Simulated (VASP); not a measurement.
Write the native input for VASP 6.6.1 that does the following.

| Quantity | Value |
| --- | --- |
| Task | single point |
| Functional | PBE |
| Potentials or basis | VASP PAW PBE potentials, release 64 (Eu, Te) |
| Cutoff | 520 eV |
| k mesh | 5 × 5 × 5 |
| Occupations | fermi-dirac, width 0.05 eV |
| Spin | collinear spin, ferromagnetic start |
| Starting moments | [7.0, 7.0, 7.0, 0.0] μB |
| Dipole correction | no |
| Further INCAR settings | ALGO = Normal; EDIFF = 1e-06; NBANDS = 40 |

The structure of Eu3Te lies in POSCAR:

```
Eu3Te
1.0
    5.1900047567      0.0000000000      0.0000000000
    0.0000000000      5.1900047567      0.0000000000
    0.0000000000      0.0000000000      5.1900047567
Eu Te
3 1
Direct
    0.5000000000      0.5000000000      0.0000000000
    0.5000000000      0.0000000000      0.5000000000
    0.0000000000      0.5000000000      0.5000000000
    0.0000000000      0.0000000000      0.0000000000
```

One way to write it, as run:

INCAR

```
ALGO = Normal ; EDIFF = 1E-6
ENCUT = 520 ; GGA = PE
ISIF = 2 ; ISMEAR = -1
ISPIN = 2 ; LASPH = True
LCHARG = False ; LMAXMIX = 6
LORBIT = 11 ; LREAL = False
LWAVE = False ; MAGMOM = 7 7 7 0
NBANDS = 40 ; NELM = 150
PREC = Accurate ; SIGMA = 0.05
```

KPOINTS

```
k-points
0
Gamma
  5 5 5
```

Potentials or basis: VASP PAW PBE potentials, release 64 (Eu, Te).

Command:

```bash
$ cat potpaw_PBE.64/Eu/POTCAR potpaw_PBE.64/Te/POTCAR > POTCAR
$ mpirun -np 1 vasp_std > vasp.out
```

Results of the run:

```yaml
Pressure: -1.4 GPa
Net_moment: 22.56 μB per cell
Site_moments: Eu +6.77; Te -0.07 μB
Valence_electrons_inside_the_program's_atomic_spheres: Eu 14.79; Te 3.34
```

Caveat: the highest band isn't always empty, so the run may have too few bands.

Wall time 24 min on 1 thread of Intel Xeon 8259CL, on a shared host, peak memory 0.35 GiB.

Checking the settings:

The output of the VASP run above holds a warning:

```
Your highest band is occupied at some k-points! Unless you are
performing a calculation for an insulator or semiconductor, without
unoccupied bands, you have included TOO FEW BANDS!! Please increase
the parameter NBANDS in file INCAR to ensure that the highest band
is unoccupied at all k-points. It is always recommended to include
a few unoccupied bands to accelerate the convergence of
molecular-dynamics runs (even for insulators or semiconductors),
since the presence of unoccupied bands improves wavefunction
prediction and helps to suppress 'band-crossings'.
```

With 40 bands the highest one wasn't always empty. A run without an empty band can't tell whether further states should be occupied, and if they should, its results are off.

The run was repeated with this line in the INCAR, and nothing else changed:

```
NBANDS = 56
```

The warning no longer appears.

|  | first run | second run |
| --- | --- | --- |
| energy per atom, σ → 0 (eV) | -9.9704 | -9.9837 |
| pressure (GPa) | -1.42 | -1.43 |
| size of the cell's net moment (μB) | 22.56 | 22.65 |

With the change the energy per atom falls by 0.0133 eV and the net moment rises by 0.09 μB. As far as this setting goes, the second run's values are the better ones. The other settings and the input cell are as before, and weren't tested.

Both runs used VASP 6.6.1, the later one in a build with local bug fixes that don't change this comparison. The second took 204 s on one core of an Intel Xeon 6975P-C, on a shared host.
